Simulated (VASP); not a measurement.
# ZnSe (Stilleite): how numerical settings change the zone-centre modes, part 2 of 2

How far do the zone-centre frequencies of ZnSe (Stilleite) depend on the numerical settings? The starting structure is a measured crystal structure from the Crystallography Open Database.

VASP 6.6.1.

Results so far: reference T2 218.3 cm⁻¹.

## Step 3: Modes with a 5×5×5 mesh

Level of this step: LDA; plane waves and PAW (Se, Zn) (VASP).

Against step 2 the input has a 5×5×5 mesh.

Input file INCAR:

```
SYSTEM = ZnSe
PREC = Accurate
ENCUT = 450
EDIFF = 1E-08
NELM = 100
ISMEAR = 0
SIGMA = 0.03
LREAL = .FALSE.
ALGO = Normal
GGA = CA
NBANDS = 15
LORBIT = 11
LWAVE = .FALSE.
LCHARG = .FALSE.
KPAR = 4
IBRION = 8
LEPSILON = .TRUE.
LPEAD = .TRUE.
ISIF = 2
```

Input file POSCAR:

```
ZnSe
1.0
    0.0000000000      2.7871508725      2.7871508725
    2.7871508725      0.0000000000      2.7871508725
    2.7871508725      2.7871508725      0.0000000000
Se Zn
1 1
Direct
    0.7500000000      0.7500000000      0.7500000000
    0.0000000000      0.0000000000      0.0000000000
```

Input file KPOINTS:

```
Automatic mesh
0
Gamma
5 5 5
0 0 0
```

PAW data sets: Se and Zn (LDA family, release 64).

Command:

```console
$ mpirun -np 4 vasp_std
```

The log of the run:

```text
[... set-up lines as in an earlier step ...]
 entering main loop
       N       E                     dE             d eps       ncg     rms          rms(c)
DAV:   1     0.822476441526E+02    0.82248E+02   -0.82259E+03   300   0.124E+03
DAV:   2    -0.241477293782E+01   -0.84662E+02   -0.79951E+02   321   0.244E+02
DAV:   3    -0.762478151950E+01   -0.52100E+01   -0.51915E+01   349   0.625E+01
DAV:   4    -0.766740234683E+01   -0.42621E-01   -0.42614E-01   342   0.597E+00
[...]
DAV:  12    -0.734955636273E+01   -0.17163E-07   -0.25530E-06   342   0.115E-02    0.130E-03
DAV:  13    -0.734955638404E+01   -0.21312E-07   -0.96687E-08   370   0.296E-03    0.538E-04
DAV:  14    -0.734955638431E+01   -0.26694E-09   -0.12009E-09   185   0.487E-04
   1 F= -.73495564E+01 E0= -.73495564E+01  d E =-.951138E-12
 Linear response reoptimize wavefunctions to high precision
DAV:   1    -0.734955638373E+01    0.58208E-09   -0.15141E-09   290   0.621E-04
DAV:   2    -0.734955638378E+01   -0.53205E-10   -0.51466E-10   171   0.169E-04
 Linear response to external field (no local field effect), progress :
[...]
force on displaced ion       1 direction 1 :  -6.286  -0.000  -0.000
 Born effective charge ion    1 direction 1 :  -1.966   0.000   0.000
 Linear response progress:
  Degree of freedom:   2/  2
       N       E                     dE             d eps       ncg     rms          rms(c)
RMM:   1    -0.212871235210E+00   -0.21287E+00   -0.81985E-03  1136   0.206E+00
RMM:   2    -0.211082057161E+00    0.17892E-02   -0.24567E-03  1284   0.376E-01    0.898E-02
RMM:   3    -0.210847093378E+00    0.23496E-03   -0.39168E-05  1442   0.475E-02    0.538E-02
RMM:   4    -0.210554303822E+00    0.29279E-03   -0.24867E-05  1503   0.283E-02    0.273E-03
RMM:   5    -0.210570450153E+00   -0.16146E-04   -0.68293E-07  1532   0.529E-03    0.739E-04
RMM:   6    -0.210569322655E+00    0.11275E-05    0.75429E-08  1543   0.118E-03    0.323E-04
RMM:   7    -0.210568917258E+00    0.40540E-06    0.26372E-07  1454   0.397E-04    0.873E-05
RMM:   8    -0.210568637181E+00    0.28008E-06    0.14802E-08  1443   0.238E-04    0.120E-05
RMM:   9    -0.210568639870E+00   -0.26889E-08    0.38438E-08  1541   0.159E-04    0.774E-06
 first order change of Fermi-energy  -0.73120E-04
 force on displaced ion       2 direction 1 :  -6.242   0.000   0.000
 Born effective charge ion    2 direction 1 :   1.965   0.000   0.000
 Born effective charges drift removed
 Linear response finished
```

The job ended after 19 s (4 MPI ranks of Intel Xeon 6975P-C (Granite Rapids), shared host; peak memory 0.74 GiB; 68 s of CPU time).

Parts of OUTCAR (step 3):

```text
  Total        0.0345025      0.0345025      0.0345025      0.0000000      0.0000000      0.0000000
  in kB        1.2765840      1.2765840      1.2765840      0.0000000      0.0000000      0.0000000
  external PRESSURE =       1.2765840 kB  Pullay stress =       0.0000000 kB

 POSITION                                       TOTAL-FORCE (eV/Angst)
 -----------------------------------------------------------------------------------
      4.18073      4.18073      4.18073         0.000000      0.000000      0.000000
      0.00000      0.00000      0.00000        -0.000000     -0.000000     -0.000000
 -----------------------------------------------------------------------------------
    total drift:                               -0.000001     -0.000001     -0.000001

 MACROSCOPIC STATIC DIELECTRIC TENSOR (including local field effects in DFT)
 ------------------------------------------------------
           7.085057     0.000000     0.000000
           0.000000     7.085057     0.000000
           0.000000    -0.000000     7.085057
 ------------------------------------------------------

 MACROSCOPIC STATIC DIELECTRIC TENSOR IONIC CONTRIBUTION
 ------------------------------------------------------
           2.578772    -0.000000    -0.000000
          -0.000000     2.578772    -0.000000
          -0.000000    -0.000000     2.578772
 ------------------------------------------------------

[... 1 part as in an earlier step ...]

[... 1 further part left out ...]
```

With a 5×5×5 mesh the mode is T2 218.2 cm⁻¹, -0.1 cm⁻¹ from the reference.

## Step 4: Modes with a cutoff of 280 eV

Against step 2 the input has ENCUT = 280.

Edit INCAR of step 3 so:

```diff
@@ -2,3 +2,3 @@
 PREC = Accurate
-ENCUT = 450
+ENCUT = 280
 EDIFF = 1E-08
```

POSCAR is that of step 3.

Input file KPOINTS:

```
Automatic mesh
0
Gamma
10 10 10
0 0 0
```

Command:

```console
$ mpirun -np 4 vasp_std
```

The log of the run:

```text
[... set-up lines as in an earlier step ...]
 entering main loop
       N       E                     dE             d eps       ncg     rms          rms(c)
DAV:   1     0.639789636704E+02    0.63979E+02   -0.62847E+03  1418   0.883E+02
DAV:   2    -0.441239278149E+01   -0.68391E+02   -0.65532E+02  1648   0.195E+02
DAV:   3    -0.765961168122E+01   -0.32472E+01   -0.32390E+01  1704   0.460E+01
DAV:   4    -0.767888832425E+01   -0.19277E-01   -0.19275E-01  1739   0.384E+00
[...]
DAV:  11    -0.736842402209E+01    0.65935E-05   -0.13091E-05  1957   0.452E-02    0.483E-03
DAV:  12    -0.736842401677E+01    0.53199E-08   -0.24896E-06  1760   0.103E-02    0.133E-03
DAV:  13    -0.736842402591E+01   -0.91370E-08   -0.72224E-08  1606   0.235E-03
   1 F= -.73684240E+01 E0= -.73684240E+01  d E =-.640466E-17
 Linear response reoptimize wavefunctions to high precision
DAV:   1    -0.736842402535E+01    0.55502E-09   -0.98016E-10  1454   0.378E-04
DAV:   2    -0.736842402536E+01   -0.93223E-11   -0.15054E-10   873   0.108E-04
 Linear response to external field (no local field effect), progress :
[...]
RMM:  14    -0.821862184801E-01    0.16562E-07   -0.57188E-08  3202   0.578E-05    0.319E-08
 first order change of Fermi-energy   0.30760E-03
 force on displaced ion       1 direction 1 :  -6.268   0.000   0.000
 Born effective charge ion    1 direction 1 :  -1.973   0.000   0.000
 Linear response progress:
  Degree of freedom:   2/  2
       N       E                     dE             d eps       ncg     rms          rms(c)
RMM:   1    -0.211952982106E+00   -0.21195E+00   -0.84499E-03  7166   0.200E+00
RMM:   2    -0.210227966680E+00    0.17250E-02   -0.24535E-03  8241   0.347E-01    0.895E-02
RMM:   3    -0.209979162512E+00    0.24880E-03   -0.36108E-05  9123   0.393E-02    0.535E-02
RMM:   4    -0.209681128574E+00    0.29803E-03   -0.17968E-05  9447   0.268E-02    0.276E-03
[...]
RMM:  10    -0.209696322332E+00    0.24385E-07   -0.25881E-08  9216   0.116E-04    0.171E-06
RMM:  11    -0.209696304797E+00    0.17535E-07   -0.31330E-08  7763   0.112E-04    0.279E-07
RMM:  12    -0.209696337730E+00   -0.32933E-07   -0.31038E-08  6293   0.111E-04    0.924E-08
 first order change of Fermi-energy  -0.46066E-04
 force on displaced ion       2 direction 1 :  -6.429  -0.000  -0.000
 Born effective charge ion    2 direction 1 :   1.972   0.000   0.000
 Born effective charges drift removed
 Linear response finished
```

The job ended after 31 s (4 MPI ranks; peak memory 1 GiB).

OUTCAR, selected parts (step 4):

```text
  Total       -0.1038004     -0.1038004     -0.1038004     -0.0000000      0.0000000      0.0000000
  in kB       -3.8405906     -3.8405906     -3.8405906     -0.0000000      0.0000000      0.0000000
  external PRESSURE =      -3.8405906 kB  Pullay stress =       0.0000000 kB

 POSITION                                       TOTAL-FORCE (eV/Angst)
 -----------------------------------------------------------------------------------
      4.18073      4.18073      4.18073        -0.000000     -0.000000     -0.000000
      0.00000      0.00000      0.00000         0.000000      0.000000      0.000000
 -----------------------------------------------------------------------------------
    total drift:                                0.000003      0.000003      0.000004

 MACROSCOPIC STATIC DIELECTRIC TENSOR (including local field effects in DFT)
 ------------------------------------------------------
           7.389649     0.000000    -0.000000
           0.000000     7.389649     0.000000
          -0.000000     0.000000     7.389649
 ------------------------------------------------------

 MACROSCOPIC STATIC DIELECTRIC TENSOR IONIC CONTRIBUTION
 ------------------------------------------------------
           2.562614    -0.000000     0.000000
          -0.000000     2.562614     0.000000
           0.000000     0.000000     2.562614
 ------------------------------------------------------

[... 1 part as in an earlier step ...]

[... 1 further part left out ...]
```

With a cutoff of 280 eV the mode is T2 219.8 cm⁻¹, +1.5 cm⁻¹ from the reference.

## Step 5: Modes with a 12×12×12 mesh

Against step 2 the input has a 12×12×12 mesh.

Edit INCAR of step 4 so:

```diff
@@ -2,3 +2,3 @@
 PREC = Accurate
-ENCUT = 280
+ENCUT = 450
 EDIFF = 1E-08
```

POSCAR is that of step 4.

Input file KPOINTS:

```
Automatic mesh
0
Gamma
12 12 12
0 0 0
```

Command:

```console
$ mpirun -np 4 vasp_std
```

The log of the run:

```text
[... set-up lines as in an earlier step ...]
 entering main loop
       N       E                     dE             d eps       ncg     rms          rms(c)
DAV:   1     0.811208655042E+02    0.81121E+02   -0.82567E+03  2160   0.127E+03
DAV:   2    -0.267096481481E+01   -0.83792E+02   -0.79213E+02  2398   0.246E+02
DAV:   3    -0.764329038522E+01   -0.49723E+01   -0.49531E+01  2643   0.609E+01
DAV:   4    -0.768361654651E+01   -0.40326E-01   -0.40321E-01  2517   0.592E+00
[...]
DAV:  12    -0.737253515206E+01   -0.43233E-07   -0.25059E-06  2671   0.117E-02    0.119E-03
DAV:  13    -0.737253517514E+01   -0.23080E-07   -0.87252E-08  2594   0.256E-03    0.482E-04
DAV:  14    -0.737253517598E+01   -0.83651E-09   -0.76473E-10  1577   0.488E-04
   1 F= -.73725352E+01 E0= -.73725352E+01  d E =-.168254E-18
 Linear response reoptimize wavefunctions to high precision
DAV:   1    -0.737253517512E+01    0.85606E-09   -0.13471E-09  1955   0.712E-04
DAV:   2    -0.737253517516E+01   -0.36835E-10   -0.40939E-10  1346   0.147E-04
 Linear response to external field (no local field effect), progress :
[...]
RMM:  13    -0.823483398315E-01   -0.20170E-07   -0.42298E-12  5914   0.142E-05    0.680E-08
 first order change of Fermi-energy   0.24763E-03
 force on displaced ion       1 direction 1 :  -6.292   0.000   0.000
 Born effective charge ion    1 direction 1 :  -1.972   0.000   0.000
 Linear response progress:
  Degree of freedom:   2/  2
       N       E                     dE             d eps       ncg     rms          rms(c)
RMM:   1    -0.212869775654E+00   -0.21287E+00   -0.87962E-03 11752   0.206E+00
RMM:   2    -0.211071914007E+00    0.17979E-02   -0.24959E-03 13387   0.383E-01    0.893E-02
RMM:   3    -0.210834918720E+00    0.23700E-03   -0.41421E-05 15150   0.477E-02    0.536E-02
RMM:   4    -0.210544371209E+00    0.29055E-03   -0.17236E-05 15608   0.284E-02    0.275E-03
[...]
RMM:   8    -0.210559864323E+00    0.29581E-06    0.26085E-08 16158   0.131E-04    0.113E-05
RMM:   9    -0.210559881491E+00   -0.17168E-07   -0.10953E-08 16703   0.661E-05    0.451E-06
RMM:  10    -0.210559885548E+00   -0.40570E-08   -0.28947E-09 15110   0.435E-05    0.186E-06
 first order change of Fermi-energy  -0.36145E-04
 force on displaced ion       2 direction 1 :  -6.248  -0.000  -0.000
 Born effective charge ion    2 direction 1 :   1.971   0.000   0.000
 Born effective charges drift removed
 Linear response finished
```

Run time: 1.8 min. Hardware: 4 MPI ranks; peak memory 2.2 GiB; 7.1 min of CPU time.

Parts of OUTCAR (step 5):

```text
  Total        0.0053853      0.0053853      0.0053853      0.0000000      0.0000000     -0.0000000
  in kB        0.1992534      0.1992534      0.1992534      0.0000000      0.0000000     -0.0000000
  external PRESSURE =       0.1992534 kB  Pullay stress =       0.0000000 kB

 POSITION                                       TOTAL-FORCE (eV/Angst)
 -----------------------------------------------------------------------------------
      4.18073      4.18073      4.18073        -0.000000      0.000000     -0.000000
      0.00000      0.00000      0.00000         0.000000     -0.000000      0.000000
 -----------------------------------------------------------------------------------
    total drift:                               -0.000001     -0.000001     -0.000001

 MACROSCOPIC STATIC DIELECTRIC TENSOR (including local field effects in DFT)
 ------------------------------------------------------
           7.405481     0.000000     0.000000
          -0.000000     7.405481     0.000000
          -0.000000    -0.000000     7.405481
 ------------------------------------------------------

 MACROSCOPIC STATIC DIELECTRIC TENSOR IONIC CONTRIBUTION
 ------------------------------------------------------
           2.593298    -0.000000     0.000000
          -0.000000     2.593298    -0.000000
           0.000000    -0.000000     2.593298
 ------------------------------------------------------

[... 1 part as in an earlier step ...]

[... 1 further part left out ...]
```

With a 12×12×12 mesh the mode is T2 218.3 cm⁻¹, as with the reference.

## Step 6: Modes with finite displacements

Against step 2 the input has IBRION = 6, NFREE = 2, POTIM = 0.015, no LEPSILON and no LPEAD (also changed: NSW).

Edit INCAR of step 5 so:

```diff
@@ -15,5 +15,6 @@
 KPAR = 4
-IBRION = 8
-LEPSILON = .TRUE.
-LPEAD = .TRUE.
+IBRION = 6
+NFREE = 2
+POTIM = 0.015
+NSW = 1
 ISIF = 2
```

POSCAR is that of step 5.

Input file KPOINTS:

```
Automatic mesh
0
Gamma
10 10 10
0 0 0
```

Command:

```console
$ mpirun -np 4 vasp_std
```

The log of the run:

```text
[... set-up lines as in an earlier step ...]
 entering main loop
       N       E                     dE             d eps       ncg     rms          rms(c)
[... 14 cycles as in an earlier step ...]
   1 F= -.73723932E+01 E0= -.73723932E+01  d E =-.286568E-17
[...]
2 F= -.73716848E+01 E0= -.73716848E+01  d E =-.421915E-15
[...]
3 F= -.73716849E+01 E0= -.73716849E+01  d E =-.420187E-15
[...]
4 F= -.73716915E+01 E0= -.73716915E+01  d E =-.420881E-15
[...]
5 F= -.73716915E+01 E0= -.73716915E+01  d E =-.420893E-15
 Finite differences progress:
  Degree of freedom:   2/  2
  Displacement:        2/  2
  Total:               4/  4
```

Run time: 25 s. Hardware: 4 MPI ranks; peak memory 1.1 GiB; 91 s of CPU time.

Parts of OUTCAR (step 6):

```text
  Total        0.0048587      0.0062951      0.0062951      0.0000000      0.0956496      0.0000000
  in kB        0.1797703      0.2329185      0.2329185      0.0000000      3.5390154      0.0000000
  external PRESSURE =       0.2152024 kB  Pullay stress =       0.0000000 kB

 POSITION                                       TOTAL-FORCE (eV/Angst)
 -----------------------------------------------------------------------------------
      4.18073      4.18073      4.18073        -0.094176      0.000000      0.000000
     -0.01500      0.00000      0.00000         0.094176      0.000000      0.000000
 -----------------------------------------------------------------------------------
    total drift:                               -0.000277      0.000000      0.000000

  FREE ENERGIE OF THE ION-ELECTRON SYSTEM (eV)
  ---------------------------------------------------
  free  energy   TOTEN  =        -7.3716915064 eV

  energy  without entropy=       -7.3716915064  energy(sigma->0) =       -7.37169151

[... 2 parts as in an earlier step ...]

[... 1 further part left out ...]
[key lines of the parts left out:]
E-fermi :   2.1230
```

The last energy, forces and stress in OUTCAR belong to the last displaced cell, not to that of POSCAR.

With finite displacements the mode is T2 218.6 cm⁻¹, +0.3 cm⁻¹ from the reference.

## Step 7: The runs compared

```tsv
run	T2	method	core minutes
reference	218.3	perturbation theory	4.53
a 5×5×5 mesh	218.2	perturbation theory	1.24
a cutoff of 280 eV	219.8	perturbation theory	2.07
a 12×12×12 mesh	218.3	perturbation theory	7.33
finite displacements	218.6	finite displacements	1.67
```

Modes are in cm⁻¹, degenerate ones as one, matched between runs by symmetry and order. A number in brackets counts the listed modes of one symmetry from the lowest. The symmetry labels come from an automatic analysis and can be wrong where levels nearly coincide. Core minutes are wall time times ranks of the run shown, on a shared host.

## Step 8: What came out

| Quantity | Value |
| --- | --- |
| T2, reference | 218.3 cm⁻¹ |
| T2, a 5×5×5 mesh | 218.2 cm⁻¹ |
| T2, a cutoff of 280 eV | 219.8 cm⁻¹ |
| T2, a 12×12×12 mesh | 218.3 cm⁻¹ |
| T2, finite displacements | 218.6 cm⁻¹ |

What this shows: The largest change comes with a cutoff of 280 eV: +1.5 cm⁻¹ in T2. On finer settings the modes change by less than 0.1 cm⁻¹ with a 12×12×12 mesh. Other changes move the modes by more: +1.5 cm⁻¹ in T2 with a cutoff of 280 eV and +0.3 cm⁻¹ in T2 with finite displacements. The dielectric constants and Born charges in the logs aren't compared here; at a small gap they can be far off, and in a run without a gap they mean nothing. The frequencies are harmonic, and the splitting of polar modes by their long-range field is left out. Further runs on this material are not shown.

## Correction: too coarse a k mesh for the dielectric tensor

The dielectric tensor of the phonon run in step 3 comes from a 5×5×5 mesh. It converges far more slowly with the k mesh than the energy does, because the transitions with the least energy weigh most and often lie in a small part of the zone. VASP doesn't warn of that, so only denser meshes can show it.

The rerun has a denser mesh (without the modes, to save time). Changes to INCAR:

```diff
-IBRION = 8
```

KPOINTS:

```
Automatic mesh
0
Gamma
10 10 10
0 0 0
```

VASP rounds the bands to 16 for these ranks. The runs side by side:

| run | k mesh | ε∞ xx | Born charge xx of the first Se (e) | Born charge xx of the first Zn (e) | wall time |
| --- | --- | --- | --- | --- | --- |
| first run | 5×5×5 | 7.085 | -1.966 | 1.966 | 19 s |
| the same again | 5×5×5 | 7.085 | -1.966 | 1.966 | 17 s |
| test | 8×8×8 | 7.328 | -1.972 | 1.972 | 22 s |
| rerun | 10×10×10 | 7.382 | -1.973 | 1.973 | 39 s |

The last two rows agree within 0.054 in ε∞ and 0.001 e, so these results are converged in this setting to about that. The first run was on 4 MPI ranks of Intel Xeon 6975P-C (Granite Rapids), shared host. The new runs used another build of VASP 6.6.1, on 8 MPI ranks of AMD EPYC (Zen 4) in a virtual machine, shared host.

The same test was made on these other runs of the study:

| run | quantity | first | rerun | wall time, on various hosts |
| --- | --- | --- | --- | --- |
| LDA phonon run, 10×10×10 mesh (step 4), rerun on 20×20×20 | ε∞ xx | 7.390 | 7.436 | 31 s (4 ranks) → 3.6 min (4 ranks) |
|  | Born charge xx of the first Se (e) | -1.973 | -1.973 |  |
| LDA phonon run, 12×12×12 mesh (step 5), rerun on 24×24×24 | ε∞ xx | 7.405 | 7.429 | 1.8 min (4 ranks) → 8.7 min (4 ranks) |
|  | Born charge xx of the first Se (e) | -1.973 | -1.972 |  |

ε∞ xx goes from 7.085 to 7.382 (+4.2 %). These values supersede the first ones. Other numbers and conclusions that rest on the first run may be off too.

[Lines on the potential files, build, host, timing and source positions are cut from VASP's logs without a mark.]

[Logs are printed without paths, hosts, clocks, repeated set-up lines and the standing remarks that a program may print on its own settings, such as how far it seeks lower states.]

[Hosts, paths, dates, database ids (printed as entryN), source tags and the programs' standing remarks are cut or masked in the printed files.]
